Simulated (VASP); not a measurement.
A run of VASP 6.6.1 is set up as follows.

The input POSCAR:

```
SrTe
1.0
    4.0879160000      0.0000000000      0.0000000000
    0.0000000000      4.0879160000      0.0000000000
    0.0000000000      0.0000000000      4.0879160000
Te Sr
1 1
Direct
    0.5000000000      0.5000000000      0.5000000000
    0.0000000000      0.0000000000      0.0000000000
```

Contents of INCAR.step1:

```
  ALGO = Normal
  EDIFF = 1E-8
  ENCUT = 450
  ISMEAR = 0
  LASPH = True
  LCHARG = False
  LMIXTAU = True
  LREAL = False
  LWAVE = True
  METAGGA = R2SCAN
  NELM = 80
  PREC = Accurate
  SIGMA = 0.01
```

The input INCAR.step2:

```
  ALGO = Exact
  EDIFF = 1E-8
  ENCUT = 450
  ISMEAR = 0
  ISTART = 1
  LASPH = True
  LCHARG = False
  LMIXTAU = True
  LOPTICS = True
  LREAL = False
  LWAVE = True
  METAGGA = R2SCAN
  NBANDS = 264
  NELM = 1
  PREC = Accurate
  SIGMA = 0.01
```

Contents of INCAR.step3:

```
  ALGO = EVGW0
  EDIFF = 1E-8
  ENCUT = 450
  ENCUTGW = 200
  ISMEAR = 0
  ISTART = 1
  LASPH = True
  LCHARG = False
  LMIXTAU = True
  LREAL = False
  LWAVE = False
  METAGGA = R2SCAN
  NBANDS = 264
  NBANDSGW = 16
  NELMGW = 1
  NOMEGA = 48
  PREC = Accurate
  PRECFOCK = Fast
  SIGMA = 0.01
```

KPOINTS

```
k-points
0
Gamma
  4 4 4
```

Potentials or basis: VASP PAW PBE potentials, release 64 (Te_GW, Sr_sv_GW).

Command:

```sh
$ cat potpaw_PBE.64/Te_GW/POTCAR potpaw_PBE.64/Sr_sv_GW/POTCAR > POTCAR
$ cp INCAR.step1 INCAR
$ mpirun -np 1 vasp_std > vasp.out
$ cp INCAR.step2 INCAR
$ mpirun -np 1 vasp_std > vasp.out
$ cp INCAR.step3 INCAR
$ mpirun -np 1 vasp_std > vasp.out
```

(1) Predict the quasiparticle gap.

(2) Estimate the least direct quasiparticle gap.

(3) Estimate the band gap on the k mesh, mean-field level.

## Answers

(1) 1.61 eV.

(2) 1.61 eV.

(3) 0.89 eV, direct.

Caveat: screening cutoff and mesh are small and nothing is extrapolated, so the quasiparticle values aren't converged; spin-orbit coupling is left out, which moves the levels of the heavy elements.

The VASP run behind this (2 atoms in its input) needed 6.2 min of wall time on one MPI rank of Intel Xeon 6975P-C (Granite Rapids). The host was shared, so the time is rough.

A closer look at the VASP input:

The output of the VASP run above holds a warning:

```
Automatic setting of frequency mesh for GW failed. Frequency mesh
properly not suitable for determining QP energies. Consider
increasing number of kpoints.
```

The frequency grid, with NOMEGA = 48 and OMEGAMAX left to VASP, is too coarse for a Kohn–Sham gap of 0.89 eV. The warning speaks of k-points, but it appears when OMEGAMAX/NOMEGA is more than about half the Kohn–Sham gap, and a denser frequency grid ends it on the same k mesh.

The run was repeated with these lines in the INCAR, and nothing else changed:

```
NOMEGA = 96
OMEGAMAX = 30
```

The warning no longer appears. A third run, with NOMEGA = 192, tests whether that is enough.

|  | first run | second run | third run |
| --- | --- | --- | --- |
| quasiparticle gap (eV) | 1.61 | 1.54 | 1.52 |

The coarse grid made the gap 0.07 eV wider than the second run's. Refining further moves it by only 0.02 eV, so about 1.52 eV is the value to keep from these settings. The k mesh, the bands and the response cutoff are unchanged, so this says nothing about their convergence.

All runs used VASP 6.6.1, the later ones in a build with local bug fixes that don't change this comparison. The second took 12 min on one core of an Intel Xeon 6975P-C, on a shared host.
